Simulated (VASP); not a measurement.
Crystal: SrB3Pt.

```
Sr B Pt
1.0
     4.54056    0.00000    0.00000
     0.00000    4.54056    0.00000
     0.00000    0.00000    4.54056
Sr B Pt
1 3 1
Direct
  0.00000 0.00000 0.00000
  0.50000 0.00000 0.00000
  0.00000 0.50000 0.00000
  0.00000 0.00000 0.50000
  0.50000 0.50000 0.50000
```

The cell was built by a generator and needn't be a form met in nature.

* Program: VASP 6.6.1
* Task: relaxation of cell and atoms
* Functional: PBE
* Potentials or basis: VASP PAW PBE potentials, release 64 (Sr_sv, B, Pt)
* Cutoff: 600 eV
* k mesh: 5 × 5 × 5
* Occupations: fermi-dirac, width 0.05 eV
* Spin: no spin polarisation
* Hubbard terms: Pt d U = 8 eV

At the start: pressure 2.8 GPa; volume 18.72 Å³/atom.

Question: How do energy, volume and symmetry change on relaxing?

Answer: Over 4 steps the energy falls by 37.9 meV/atom and the volume is 22.79 Å³/atom (+21.7 %); space group Pm-3m (No. 221, to 0.05 Å).

Step by step:
```
step  energy change (eV)  largest force (eV/Å)  pressure (GPa)  volume (Å³)
   1              0.0000                0.0000            2.79        93.61
   2             -0.0735                0.0000            2.36        98.10
   3             -0.1885                0.0000            0.19       112.41
   4             -0.1893                0.0000           -0.04       113.93
```

Final structure:
```
Sr B Pt
1.0
     4.84786    0.00000    0.00000
     0.00000    4.84786    0.00000
     0.00000    0.00000    4.84786
Sr B Pt
1 3 1
Direct
  0.00000 0.00000 0.00000
  0.50000 0.00000 0.00000
  0.00000 0.50000 0.00000
  0.00000 0.00000 0.50000
  0.50000 0.50000 0.50000
```

Caveat: the volume moved by over 15 % at a fixed basis, so the end points are rough; U without spin polarisation on a metal has little footing; the U is typed as a test and isn't derived for this compound.

Timing: the PBE+U cell relaxation behind this (5 atoms in its input) took 47 s of wall time on one MPI rank of AMD EPYC 9R45 (Zen 5). Command: `mpirun -np 1 vasp_std > vasp.out`. The host was shared, so the time is rough.

Follow-up:

There is a warning in the output of the VASP run above:

```
Your highest band is occupied at some k-points! Unless you are
performing a calculation for an insulator or semiconductor, without
unoccupied bands, you have included TOO FEW BANDS!! Please increase
the parameter NBANDS in file INCAR to ensure that the highest band
is unoccupied at all k-points. It is always recommended to include
a few unoccupied bands to accelerate the convergence of
molecular-dynamics runs (even for insulators or semiconductors),
since the presence of unoccupied bands improves wavefunction
prediction and helps to suppress 'band-crossings'.
```

With 18 bands the highest one wasn't always empty. A run without an empty band can't tell whether further states should be occupied, and if they should, its results are off.

So the calculation was run again with this line in the INCAR, all else as before:

```
NBANDS = 26
```

The warning no longer appears.

|  | first run | second run |
| --- | --- | --- |
| relaxed volume per atom (Å³) | 22.79 | 22.79 |
| relaxed length of the first cell vector (Å) | 4.848 | 4.848 |

Here the values hardly move, which could only be known by checking.

Both runs used VASP 6.6.1, the later one in a build with local bug fixes. The second took 66 s on one core of an Intel Xeon 6975P-C, on a shared host.
